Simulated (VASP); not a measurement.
Set up this calculation in VASP 6.6.1, as the native input.

- Task: single point
- Functional: LDA
- Potentials or basis: VASP PAW LDA potentials, release 64 (Mg_sv, O)
- Cutoff: 600 eV
- k mesh: 9 × 9 × 6
- Occupations: gaussian, width 0.05 eV
- Spin: no spin polarisation
- Dipole correction: no
- Further INCAR settings: ALGO = Normal; EDIFF = 1e-06; NBANDS = 24

The structure of MgO lies in POSCAR:

```
MgO
1.0
    3.3077869865      0.0000000000      0.0000000000
   -1.6538934933      2.8646275606      0.0000000000
    0.0000000000      0.0000000000      4.9828816700
Mg O
2 2
Direct
    0.3333333333      0.6666666667      0.0021597400
    0.6666666667      0.3333333333      0.5021597400
    0.3333333333      0.6666666667      0.4024402600
    0.6666666667      0.3333333333      0.9024402600
```

One way to write it, as run:

INCAR

```
ALGO     = Normal         # electronic algorithm
EDIFF    = 1E-6           # SCF threshold, eV
ENCUT    = 600            # plane-wave cutoff, eV
GGA      = CA             # functional
GGA_COMPAT= False        
ISIF     = 2              # what is computed and relaxed
ISMEAR   = 0              # smearing method
LASPH    = True           # aspherical terms in the spheres
LCHARG   = False          # write CHGCAR
LREAL    = False          # projectors in reciprocal space
LWAVE    = False          # write WAVECAR
NBANDS   = 24             # bands
NELM     = 120            # most SCF steps
PREC     = Accurate       # precision mode
SIGMA    = 0.05           # smearing width, eV
```

KPOINTS

```
k-points
0
Gamma
  9 9 6
```

Potentials or basis: VASP PAW LDA potentials, release 64 (Mg_sv, O).

Launch:

```console
$ cat potpaw_LDA.64/Mg_sv/POTCAR potpaw_LDA.64/O/POTCAR > POTCAR
$ mpirun -np 1 vasp_std > vasp.out
```

Results of the run:

* Pressure: -4.0 GPa
* Largest force: 0.032 eV/Å
* Band gap on the k mesh: 3.37 eV, direct

Caveat: the cutoff is under 1.25 times the usual one of these potentials, so pressure, stress and relaxed cells hold a basis-set (Pulay) error.

Run time: 40 s on 1 thread of Intel(R) Xeon(R) Platinum 8488C (Sapphire Rapids), with other jobs on the host, peak memory 0.18 GiB.

Checking the settings:

There is a fault in the input of the VASP run above. ENCUT = 600 eV leaves little margin over the default cutoff (ENMAX) of the Mg_sv potential. An incomplete basis shows most in the stress, where it acts as a false pressure (Pulay stress), and so also in a relaxed cell. The usual choice for stresses is about 1.3 times the largest ENMAX.

So the calculation was run again with this line in the INCAR, all else as before:

```
ENCUT = 650
```

|  | first run | second run |
| --- | --- | --- |
| pressure (GPa) | -4.03 | -4.34 |
| gap on the k mesh (eV) | 3.37 | 3.37 |
| largest force on an atom (eV/Å) | 0.032 | 0.030 |

With the change the pressure falls by 0.31 GPa. As far as this setting goes, the second run's values are the better ones. The other settings and the input cell are as before, and weren't tested.

Both runs used VASP 6.6.1, the later one in a build with local bug fixes that don't change this comparison. The second took 32 s on one core of an Intel Xeon 6975P-C, on a shared host.
